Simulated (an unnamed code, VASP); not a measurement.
## Cross-check of LiF (Griceite) between VASP and the unnamed code

One calculation is typed for both programs; each brings its own data sets and cutoff. How far apart do they land?

Calculated with the unnamed code; plane waves, with VASP 6.6.1 beside it; band structure at PBE.

## 1. The structure

It takes space group Fm-3m (No. 225, cubic). The conventional cell has a = 4.028 Å, b = 4.028 Å, c = 4.028 Å, α = 90.00°, β = 90.00°, γ = 90.00°. Nearest to F lie 6 Li at 2.01 Å. Li has 6 F at 2.01 Å nearest. Farther neighbours and most contacts between anions are not listed.

As a file:

```cif
data_structure
_symmetry_space_group_name_H-M 'P 1'
_symmetry_Int_Tables_number 1
_cell_length_a 2.8482
_cell_length_b 2.8482
_cell_length_c 2.8482
_cell_angle_alpha 60.000
_cell_angle_beta 60.000
_cell_angle_gamma 60.000
_cell_volume 16.34
loop_
_atom_site_label
_atom_site_type_symbol
_atom_site_fract_x
_atom_site_fract_y
_atom_site_fract_z
_atom_site_occupancy
F1 F 0.50000 0.50000 0.50000 1
Li2 Li 0.00000 0.00000 0.00000 1
```

## 2. The unnamed code: band structure, PBE

The unnamed code runs on its default PAW (the set named soft_2) files.

Levels along a path test the potential and the projectors away from the mesh points.

input.yaml reads:

```yaml
crystal:
  lattice:
    - [0.0, 2.014, 2.014]
    - [2.014, 0.0, 2.014]
    - [2.014, 2.014, 0.0]
  atoms:
    - { symbol: F, position: [0.5, 0.5, 0.5] }
    - { symbol: Li, position: [0.0, 0.0, 0.0] }
hamiltonian:
  xc: pbe
  pseudopotentials: { kind: paw }
kpoints:
  mp_grid: { grid: [6, 6, 6] }
  band_path:
    path:
      - [0.0, 0.0, 0.0]
      - [0.18182, 0.0, 0.18182]
      - [0.36364, 0.0, 0.36364]
      - [0.5, 0.0, 0.5]
      - [0.5, 0.09091, 0.59091]
      - [0.5, 0.18182, 0.68182]
      - [0.5, 0.25, 0.75]
      - [0.45455, 0.29545, 0.75]
      - [0.40909, 0.34091, 0.75]
      - [0.375, 0.375, 0.75]
      - [0.20455, 0.20455, 0.40909]
      - [0.06818, 0.06818, 0.13636]
      - [0.03409, 0.03409, 0.06818]
      - [0.04545, 0.04545, 0.04545]
      - [0.22727, 0.22727, 0.22727]
      - [0.40909, 0.40909, 0.40909]
      - [0.51136, 0.47727, 0.51136]
      - [0.55682, 0.38636, 0.55682]
      - [0.60227, 0.29545, 0.60227]
      - [0.61364, 0.25, 0.63636]
      - [0.56818, 0.25, 0.68182]
      - [0.51136, 0.25, 0.73864]
      - [0.5, 0.29545, 0.70455]
      - [0.5, 0.38636, 0.61364]
      - [0.5, 0.47727, 0.52273]
      - [0.47727, 0.47727, 0.54545]
      - [0.43182, 0.43182, 0.63636]
      - [0.38636, 0.38636, 0.72727]
      - [0.60227, 0.20455, 0.60227]
      - [0.55682, 0.11364, 0.55682]
      - [0.5, 0.0, 0.5]
    npoints: 1
scf:
  occupations: { method: gaussian, width: 0.01 }
  n_extra_bands: 7
output:
  forces: true
  stress: true
  eigenvalues: true
```

Run with:

```
$ dft run input.yaml --threads 2 --pin off --max-ram 4608MiB --backend cpu --events-out ev --progress --plain --runs-dir out
```

Numbers of over 12 decimals in the logs are rounded to 6 here.

Log:

```text
scf.n_extra_bands = 7 over 5 filled bands (N_el = 10.0): the run solves 12 bands
Engine: dft, aarch64-unknown-linux-gnu
Pseudopotentials: kind: paw
Pseudopotential: F, paw, valence charge 7, recommended cutoff 420 eV (normal), F.paw
Pseudopotential: Li, paw, valence charge 3, recommended cutoff 420 eV (normal), Li.paw
Functional definition: PBE
  parameter kappa = 0.804
  parameter beta = 0.066725
  exchange = pbe_x(kappa = kappa, mu = beta*pi^2/3)
  correlation = pbe_c(beta = beta)
Crystal: 2 atoms, lattice volume = 16.338 Å³
Basis set: ecut = 420 eV, 331 PW (Γ), exchange–correlation on 40×40×40 points (8 copies of the dense FFT grid, shifted against one another)
Bands: 12, of which v1, the nominal top of the filled ones, is band 5 counted from 1 (4 counted from 0)
Symmetry: 48 space group operations
Space group: Fm-3m (ITA 225), of the structure as read, at distance tolerance 2.5e-5 Å
k-points: 16 of 216
Non-local potential: F, projectors of the file, l = 0: 2, l = 1: 2, l = 2: 1
Non-local potential: Li, projectors of the file, l = 0: 3, l = 1: 2, l = 2: 1
PAW form: soft (Blöchl's): semilocal exchange-correlation on the pseudo side does not see the compensation charge
PAW one-centre angular grid: F, 110 points (default); XC on 64 Gauss nodes
PAW one-centre angular grid: Li, 110 points (default); XC on 64 Gauss nodes
Initial density: superposition of atomic densities (neutral atoms: chi_scale 0, normalization atom), corrected by the library's trained network
Initial wavefunctions: pseudopotential atomic-orbital guess
Functional: x = pbe(κ = 0.804, μ = 0.219515), c = pbe(β = 0.066725)
SCF iter   1: F=—  HF=-1016.167675 eV  |F-HF|=—  |Δ(HF+E_count)|=         —  Δρ=9.35e-4  dr2=7.09e-5  ethr=1.77e-3  ⟨swp⟩=5.8  Hψ=1053  notcnv=0
preconditioner: auto → none  [insulator: Δε(μ)=9.078 eV  Ē_g=28.050 eV  σ=0.010 eV  W_gap=1.00  n_scr=0 (ndim 8)  ℏωp=26.0 eV  f_vac=0.000  D(μ)=0.00/eV (n_scr^D=0)  ε∞_Penn≈1.9]
SCF iter   2: F=—  HF=-1016.167673 eV  |F-HF|=—  |Δ(HF+E_count)|=   1.82e-6  Δρ=1.44e-3  dr2=2.08e-4  ethr=7.09e-7  ⟨swp⟩=2.0  Hψ=440  notcnv=0  defer=40
SCF iter   3: F=—  HF=-1016.167634 eV  |F-HF|=—  |Δ(HF+E_count)|=   3.90e-5  Δρ=6.84e-4  dr2=4.80e-5  ethr=7.09e-7  ⟨swp⟩=2.6  Hψ=226  notcnv=0  defer=40
SCF iter   4: F=—  HF=-1016.167642 eV  |F-HF|=—  |Δ(HF+E_count)|=   8.32e-6  Δρ=1.75e-4  dr2=2.53e-6  ethr=4.80e-7  ⟨swp⟩=2.5  Hψ=270  notcnv=0  defer=40
SCF iter   5: F=—  HF=-1016.167646 eV  |F-HF|=—  |Δ(HF+E_count)|=   3.99e-6  Δρ=1.72e-4  dr2=3.21e-6  ethr=2.53e-8  ⟨swp⟩=1.7  Hψ=174  notcnv=0  defer=40
SCF iter   6: F=—  HF=-1016.167646 eV  |F-HF|=—  |Δ(HF+E_count)|=   5.90e-7  Δρ=9.95e-5  dr2=1.10e-6  ethr=2.53e-8  ⟨swp⟩=1.0  Hψ=152  notcnv=0  defer=40
SCF iter   7: F=-1016.167645 eV  HF=-1016.167645 eV  |F-HF|=1.60e-8  |Δ(HF+E_count)|=   3.32e-7  Δρ=1.29e-5  dr2=1.87e-8  ethr=1.00e-9  ⟨swp⟩=5.0  Hψ=817  notcnv=0
SCF 1 converged in 7 iterations: F = -1016.167645 eV  dr2 = 1.87e-8
  greatest PAW one-centre occupation: 1.000 electrons in one spin orbital (limit 2), on the Li atom at site 1 (counted from 0), in its partial waves of l = 0
NSCF: frozen V_eff on 31 k-points
SCF converged after 7 iterations
Free energy (F): -1016.167645 eV
Harris-Foulkes:  -1016.167645 eV  (|F-HF|=1.60e-8)
Internal energy: -1016.167645 eV  (E = F + TS)
E sigma→0 (E₀):  -1016.167645 eV
Fermi energy:    5.542543 eV
--- Per-component energies (eV) ---
  E_band       = -117.692369
  E_kinetic    = 230.617091
  E_local      = -640.972070  (includes V_loc(G=0)·N_el)
  E_nonlocal   = 40.383603
  E_hartree    = 224.578552
  E_xc         = -91.833245
  E_vxc        = -117.799998  (∫ρ·V_xc dr)
  E_paw        = -221.814108  (= ΣΔE_a)
  E_vpaw       = -79.076565  (= ΣTr[D̂ρ^β])
  E_aug_tail   = 0.002217  (compensation charges beyond the density's cutoff)
  E_ewald      = -557.129686
  E_smearing   = -0.000000  (= −TS)
  E_closure    = 0.000000  (closes the sum)
  Σ components = -1016.167645   (vs F -1016.167645, Δ=0.00e0)
--- Forces (eV/Å), atoms counted from 1 ---
  atom   1  F      0.00000000    -0.00000000     0.00000000
  atom   2  Li    -0.00000000     0.00000000     0.00000000
  max |Σ_I F_I| component: 4.38e-29 eV/Å
--- Stress (GPa, compression-positive) ---
        2.123925       0.000000       0.000000
        0.000000       2.123925       0.000000
       -0.000000       0.000000       2.123925
  P = ⅓ Tr σ = 2.1239 GPa (21.239 kbar)
--- Band table (eV; the first three rows and the last of 16) ---
  k-point 0: bands = [... 1 lower, -18.9695, 0.9980, 0.9980, 0.9980, 10.0871, 24.9531, 24.9531, 24.9531, ... 3 higher]
  k-point 1: bands = [... 1 lower, -18.8674, 0.2754, 0.9391, 0.9391, 10.8042, 20.5504, 22.7068, 22.7068, ... 3 higher]
  k-point 2: bands = [... 1 lower, -18.6518, -0.9620, 0.8268, 0.8268, 11.6973, 18.0813, 20.6614, 20.6614, ... 3 higher]
  k-point 15: bands = [... 1 lower, -18.2939, -1.5513, -0.5565, 0.1527, 15.8899, 16.4468, 18.4497, 20.4844, ... 3 higher]
```

Elapsed: 0.82 s, on 2 threads of Arm Neoverse N1, shared host; peak memory 0.22 GiB.

## 3. VASP: band structure, PBE

The same cell, functional, mesh and smearing now go to VASP, with its own data sets and cutoff.

Lines of VASP's logs that name or quote its potential files are left out.

INCAR reads:

```
SYSTEM = LiF
PREC = Accurate
ENCUT = 520
EDIFF = 1E-08
NELM = 100
ISMEAR = 0
SIGMA = 0.01
LREAL = .FALSE.
ALGO = Normal
GGA = PE
NBANDS = 10
LORBIT = 11
LWAVE = .TRUE.
LCHARG = .FALSE.
KPAR = 8
```

POSCAR reads:

```
LiF
1.0
    0.0000000000      2.0140000000      2.0140000000
    2.0140000000      0.0000000000      2.0140000000
    2.0140000000      2.0140000000      0.0000000000
F Li
1 1
Direct
    0.5000000000      0.5000000000      0.5000000000
    0.0000000000      0.0000000000      0.0000000000
```

KPOINTS reads:

```
Automatic mesh
0
Gamma
6 6 6
0 0 0
```

KPOINTS_OPT reads:

```
Line mode
12
Line-mode
Reciprocal
  0.00000000   0.00000000   0.00000000 GAMMA
  0.50000000   0.00000000   0.50000000 X

  0.50000000   0.00000000   0.50000000 X
  0.50000000   0.25000000   0.75000000 W

  0.50000000   0.25000000   0.75000000 W
  0.37500000   0.37500000   0.75000000 K

  0.37500000   0.37500000   0.75000000 K
  0.00000000   0.00000000   0.00000000 GAMMA

  0.00000000   0.00000000   0.00000000 GAMMA
  0.50000000   0.50000000   0.50000000 L

  0.50000000   0.50000000   0.50000000 L
  0.62500000   0.25000000   0.62500000 U

  0.62500000   0.25000000   0.62500000 U
  0.50000000   0.25000000   0.75000000 W

  0.50000000   0.25000000   0.75000000 W
  0.50000000   0.50000000   0.50000000 L

  0.50000000   0.50000000   0.50000000 L
  0.37500000   0.37500000   0.75000000 K

  0.62500000   0.25000000   0.62500000 U
  0.50000000   0.00000000   0.50000000 X
```

Potentials, in the order of the species: F_GW and Li_GW (PBE family, release 64).

Run with:

```
$ mpirun -np 8 vasp_std
```

Log:

```text
[banner, memory and clock lines left out]
running    8 mpi-ranks, on    1 nodes
 distrk:  each k-point on    1 cores,    8 groups
 distr:  one band on    1 cores,    1 groups

 POSCAR found type information on POSCAR F Li
 POSCAR found :  2 types and       2 ions
|                                                                             |
|           W    W    AA    RRRRR   N    N  II  N    N   GGGG   !!!           |
|           W    W   A  A   R    R  NN   N  II  NN   N  G    G  !!!           |
|           W    W  A    A  R    R  N N  N  II  N N  N  G       !!!           |
|           W WW W  AAAAAA  RRRRR   N  N N  II  N  N N  G  GGG   !            |
|           WW  WW  A    A  R   R   N   NN  II  N   NN  G    G                |
|           W    W  A    A  R    R  N    N  II  N    N   GGGG   !!!           |
|                                                                             |
|     For optimal performance we recommend to set                             |
|       NCORE = 2 up to number-of-cores-per-socket                            |
|     NCORE specifies how many cores store one orbital (NPAR=cpu/NCORE).      |
|     This setting can greatly improve the performance of VASP for DFT.       |
|     The default, NCORE=1 might be grossly inefficient on modern             |
|     multi-core architectures or massively parallel machines. Do your [...]  |
|     Unfortunately you need to use the default for GW and RPA                |
|     calculations (for HF NCORE is supported but not extensively tested      |
|     yet).                                                                   |
|                                                                             |

 LDA part: xc-table for (Slater+PW92), standard interpolation
 POSCAR, INCAR and KPOINTS ok, starting setup
 FFT: planning ... GRIDC
 FFT: planning ... GRID_SOFT
 FFT: planning ... GRID
 WAVECAR not read
 entering main loop
       N       E                     dE             d eps       ncg     rms          rms(c)
DAV:   1     0.224464924688E+02    0.22446E+02   -0.55746E+03   328   0.769E+02
DAV:   2    -0.939593894826E+01   -0.31842E+02   -0.31374E+02   372   0.163E+02
DAV:   3    -0.100887922563E+02   -0.69285E+00   -0.69255E+00   362   0.228E+01
[... 3 lines left out ...]
DAV:   7    -0.960869340419E+01   -0.35359E-02   -0.12635E-02   356   0.115E+00    0.892E-01
DAV:   8    -0.961437390430E+01   -0.56805E-02   -0.12334E-02   354   0.131E+00    0.930E-02
DAV:   9    -0.961452299665E+01   -0.14909E-03   -0.93670E-04   384   0.233E-01    0.493E-02
DAV:  10    -0.961451573524E+01    0.72614E-05   -0.25916E-04   368   0.115E-01    0.219E-03
DAV:  11    -0.961451674874E+01   -0.10135E-05   -0.21614E-06   358   0.151E-02    0.113E-03
DAV:  12    -0.961451677091E+01   -0.22168E-07   -0.68258E-08   378   0.300E-03    0.394E-04
DAV:  13    -0.961451680373E+01   -0.32826E-07   -0.19234E-08   364   0.111E-03    0.204E-04
DAV:  14    -0.961451683511E+01   -0.31375E-07   -0.16440E-09   236   0.372E-04    0.210E-05
DAV:  15    -0.961451683547E+01   -0.36346E-09   -0.44001E-11   230   0.648E-05
   1 F= -.96145168E+01 E0= -.96145168E+01  d E =-.728989-151
 Start KPOINTS_OPT (optional k-point list driver)
k-point batch [1-16\120]
       N       E                     dE             ncg
DAV:   1    -0.639131217703E+03   -0.53323E+04      376
DAV:   2    -0.112762733829E+04   -0.48850E+03      372
DAV:   3    -0.113641001368E+04   -0.87827E+01      378
DAV:   4    -0.113643537132E+04   -0.25358E-01      390
DAV:   5    -0.113643546062E+04   -0.89293E-04      378
DAV:   6    -0.113643546109E+04   -0.47556E-06      392
DAV:   7    -0.113643546109E+04   -0.27039E-08      346
[...]
k-point batch [113-120\120]
       N       E                     dE             ncg
DAV:   1     0.293082857611E+04   -0.34090E+04      176
DAV:   2     0.268433870781E+04   -0.24649E+03      174
DAV:   3     0.267723828658E+04   -0.71004E+01      190
DAV:   4     0.267720848762E+04   -0.29799E-01      176
DAV:   5     0.267720837415E+04   -0.11347E-03      182
DAV:   6     0.267720837360E+04   -0.55520E-06      176
DAV:   7     0.267720837359E+04   -0.31896E-08      174
 writing wavefunctions
```

Hardware: 8 MPI ranks of Intel Xeon Platinum 8375C at 2.90GHz (Ice Lake), shared host.

From OUTCAR (step 3):

```text
ion  position               nearest neighbor table
   1  0.500  0.500  0.500-   2 2.01   2 2.01   2 2.01   2 2.01   2 2.01   2 2.01
   2  0.000  0.000  0.000-   1 2.01   1 2.01   1 2.01   1 2.01   1 2.01   1 2.01

  LATTYP: Found a face centered cubic cell.
 ALAT       =     4.0280000000

 Subroutine GETGRP returns: Found 48 space group operations
 (whereof 48 operations were pure point group operations)

The static configuration has the point symmetry O_h .

 Found     16 irreducible k-points:

   k-points           NKPTS =     16   k-points in BZ     NKDIM =     16   number of bands    NBANDS=     10

   dimension x,y,z NGX =    24 NGY =   24 NGZ =   24
   dimension x,y,z NGXF=    48 NGYF=   48 NGZF=   48

   ENCUT  =  520.0 eV  38.22 Ry    6.18 a.u.   5.30  5.30  5.30*2*pi/ulx,y,z

   NELECT =       8.0000    total number of electrons

 k-points in reciprocal lattice and weights: Automatic mesh
   0.00000000  0.00000000  0.00000000       0.005
   0.16666667  0.00000000  0.00000000       0.037
   0.33333333  0.00000000  0.00000000       0.037
   0.50000000  0.00000000  0.00000000       0.019
   0.16666667  0.16666667  0.00000000       0.028
   0.33333333  0.16666667  0.00000000       0.111
   0.50000000  0.16666667  0.00000000       0.111
  -0.33333333  0.16666667  0.00000000       0.111
  -0.16666667  0.16666667  0.00000000       0.056
[...]
-0.33333333  0.33333333  0.16666667       0.111
  -0.33333333  0.50000000  0.16666667       0.056

 average (electrostatic) potential at core
       1-114.5834       2  -3.4724

 E-fermi :  -3.0199

 k-point     1 :       0.0000    0.0000    0.0000
  band No.  band energies     occupation
      1     -23.2274      2.00000
      2      -3.2039      2.00000
      3      -3.2039      2.00000
      4      -3.2039      2.00000
      5       5.8447      0.00000
      6      20.7341      0.00000
      7      20.7341      0.00000
      8      20.7341      0.00000
      9      21.1180      0.00000
    ...

 k-point     2 :       0.1667    0.0000    0.0000
  band No.  band energies     occupation
      1     -23.1136      2.00000
      2      -3.9352      2.00000
      3      -3.2659      2.00000
      4      -3.2659      2.00000
      5       6.5639      0.00000
      6      16.3324      0.00000
      7      18.4810      0.00000
      8      18.4810      0.00000
      9      22.8309      0.00000
    ...

 k-point     3 :       0.3333    0.0000    0.0000
  band No.  band energies     occupation
      1     -22.8723      2.00000
      2      -5.1839      2.00000
      3      -3.3847      2.00000
      4      -3.3846      2.00000
      5       7.4620      0.00000
      6      13.8552      0.00000
      7      16.4348      0.00000
      8      16.4348      0.00000
      9      25.0821      0.00000
    ...

  Total       -0.0782132     -0.0782132     -0.0782132      0.0000000     -0.0000000      0.0000000
  in kB       -7.6697650     -7.6697650     -7.6697650      0.0000000     -0.0000000      0.0000000
  external PRESSURE =      -7.6697650 kB  Pullay stress =       0.0000000 kB

  energy-cutoff  :      520.00
  volume of cell :       16.34
      direct lattice vectors                 reciprocal lattice vectors
     0.000000000  2.014000000  2.014000000    -0.248262165  0.248262165  0.248262165
     2.014000000  0.000000000  2.014000000     0.248262165 -0.248262165  0.248262165
     2.014000000  2.014000000  0.000000000     0.248262165  0.248262165 -0.248262165

 POSITION                                       TOTAL-FORCE (eV/Angst)
 -----------------------------------------------------------------------------------
      2.01400      2.01400      2.01400         0.000000      0.000000      0.000000
      0.00000      0.00000      0.00000        -0.000000     -0.000000      0.000000
 -----------------------------------------------------------------------------------
    total drift:                               -0.000000     -0.000000      0.000000

  FREE ENERGIE OF THE ION-ELECTRON SYSTEM (eV)
  ---------------------------------------------------
  free  energy   TOTEN  =        -9.6145168355 eV

  energy  without entropy=       -9.6145168355  energy(sigma->0) =       -9.61451684

 total charge
# of ion       s       p       d       tot
------------------------------------------
    1        1.681   4.196   0.000   5.877
    2        0.117   0.250   0.096   0.463
--------------------------------------------------
tot          1.798   4.447   0.096   6.341

[... 3 further parts left out ...]
```

The run ends at a pressure of -0.77 GPa.

## 4. Differences

Known differences besides the potentials themselves: the data sets hold 10 valence electrons in the unnamed code (default PAW (the set named soft_2) files) and 8 in VASP; the cutoff is 420 eV in the unnamed code and 520 eV in VASP; VASP leaves aspherical gradient terms in its spheres out (LASPH is not set), the unnamed code keeps them. Total energies have different zeros and are not compared.

Compared:

```csv
quantity,unnamed code,VASP,difference
gap over the path points (eV),9.088,9.046,+0.042
```

Levels at points of the path, from each program's valence-band top (eV; 3 filled, then empty):

```csv
k (reciprocal lattice),unnamed code,VASP
0.000 0.000 0.000,0.00 0.00 0.00 9.09 23.95,0.00 0.00 0.00 9.05 23.93
0.182 0.000 0.182,-0.82 -0.30 -0.30 10.39 20.16,-0.83 -0.30 -0.30 10.36 20.15
0.364 0.000 0.364,-2.44 -0.83 -0.83 13.36 17.18,-2.46 -0.84 -0.84 13.33 17.14
0.500 0.000 0.500,-3.00 -1.00 -1.00 14.82 16.50,-3.02 -1.01 -1.01 14.81 16.46
0.500 0.091 0.591,-2.86 -1.18 -0.94 14.83 16.00,-2.88 -1.19 -0.95 14.82 15.97
0.500 0.182 0.682,-2.47 -1.65 -0.83 14.91 15.36,-2.49 -1.66 -0.84 14.89 15.34
0.500 0.250 0.750,-2.07 -2.07 -0.80 15.06 15.06,-2.09 -2.09 -0.81 15.05 15.05
0.455 0.295 0.750,-2.31 -1.79 -0.78 14.93 14.96,-2.33 -1.81 -0.80 14.91 14.95
0.409 0.341 0.750,-2.46 -1.60 -0.75 14.60 14.92,-2.48 -1.62 -0.76 14.57 14.91
0.375 0.375 0.750,-2.49 -1.56 -0.73 14.50 14.91,-2.51 -1.57 -0.74 14.47 14.90
```

Among the levels compared at these points, filled levels agree within 28 meV and empty ones within 42 meV. Not compared: the pressure (VASP's GW data sets at this cutoff don't carry it).

## 5. Further runs

Further runs change the set-up of one program: the unnamed code's method, potentials or start, or VASP's data sets, cutoff or form of LDA. The table gives the unnamed code less VASP for each quantity, since a change that brings one quantity closer may part another.

```csv
run,gap over the path points (eV)
as above,0.042
The unnamed code's all-electron LAPW method,0.021
The unnamed code's larger PAW set (cutoff 1300 eV),0.022
norm-conserving potentials (cutoff 1320 eV),0.016
```

Wall times of the further runs, in the table's order: the unnamed code 3.4 s, the unnamed code 2.1 s and the unnamed code 1.8 s, on 2 threads of Arm Neoverse N1, shared host.

## 6. Outcome

* difference in gap over the path points (band structure, PBE): 0.042 eV

What this shows: The difference in gap over the path points is 0.042 eV (band structure, PBE), within the 0.08 eV picked in this series as the mark of a large difference. Band structure, PBE, the unnamed code's all-electron LAPW method: the difference in gap over the path points goes from 0.042 to 0.021 eV. Band structure, PBE, the unnamed code's larger PAW set (cutoff 1300 eV): the difference in gap over the path points goes from 0.042 to 0.022 eV. Band structure, PBE, norm-conserving potentials (cutoff 1320 eV): the difference in gap over the path points goes from 0.042 to 0.016 eV. Such differences can come from data sets, numerical settings and the points named under the comparisons, not from the functional's error against experiment.

## Going back: too low a cutoff for the pressure

VASP's single point in step 3 has ENCUT = 520 eV. The stress converges more slowly with the cutoff than energy differences do. VASP takes it at a fixed set of plane waves, and what an incomplete set leaves out, the Pulay stress, makes the pressure too low and a relaxed cell too small. VASP doesn't warn of that.

Below, "first run" is VASP's single point in step 3. The reruns raise the cutoff. Changes from the first run's INCAR to the rerun's:

```diff
-ENCUT = 520
+ENCUT = 1300
```

The runs side by side:

| run | ENCUT (eV) | pressure (GPa) | gap (eV) |
| --- | --- | --- | --- |
| first run | 520 | -0.77 | 9.046 |
| the same again | 520 | -0.77 | 9.046 |
| test | 680 | 2.55 | 9.045 |
| test | 830 | 2.35 | 9.047 |
| test | 1040 | 2.85 | 9.049 |
| rerun | 1300 | 2.85 | 9.049 |

The last two rows agree within 0.001 eV and 0.01 GPa, so the tabulated values have converged to about that. From 1300 eV on, VASP warns "PSMAXN for non-local potential too small": the cutoff passes the end of the projectors' tables, which is a reason not to raise it further than needed. The first run was on 8 MPI ranks of Intel Xeon Platinum 8375C at 2.90GHz (Ice Lake), shared host. The later ones used another build of VASP 6.6.1, on AMD EPYC (Zen 3) in virtual machines on shared hosts.

The pressure goes from -0.77 to 2.85 GPa. This run's gap moves by 3.7 meV. The new pressure replaces the first one wherever that is printed or used.

[Lines on the potential files, build, host, timing and source positions are cut from VASP's logs without a mark.]

[Logs are printed without paths, hosts, clocks, repeated set-up lines and the standing remarks that a program may print on its own settings, such as how far it seeks lower states.]

[Hosts, paths, dates, database ids (printed as entryN), source tags and the programs' standing remarks are cut or masked in the printed files.]
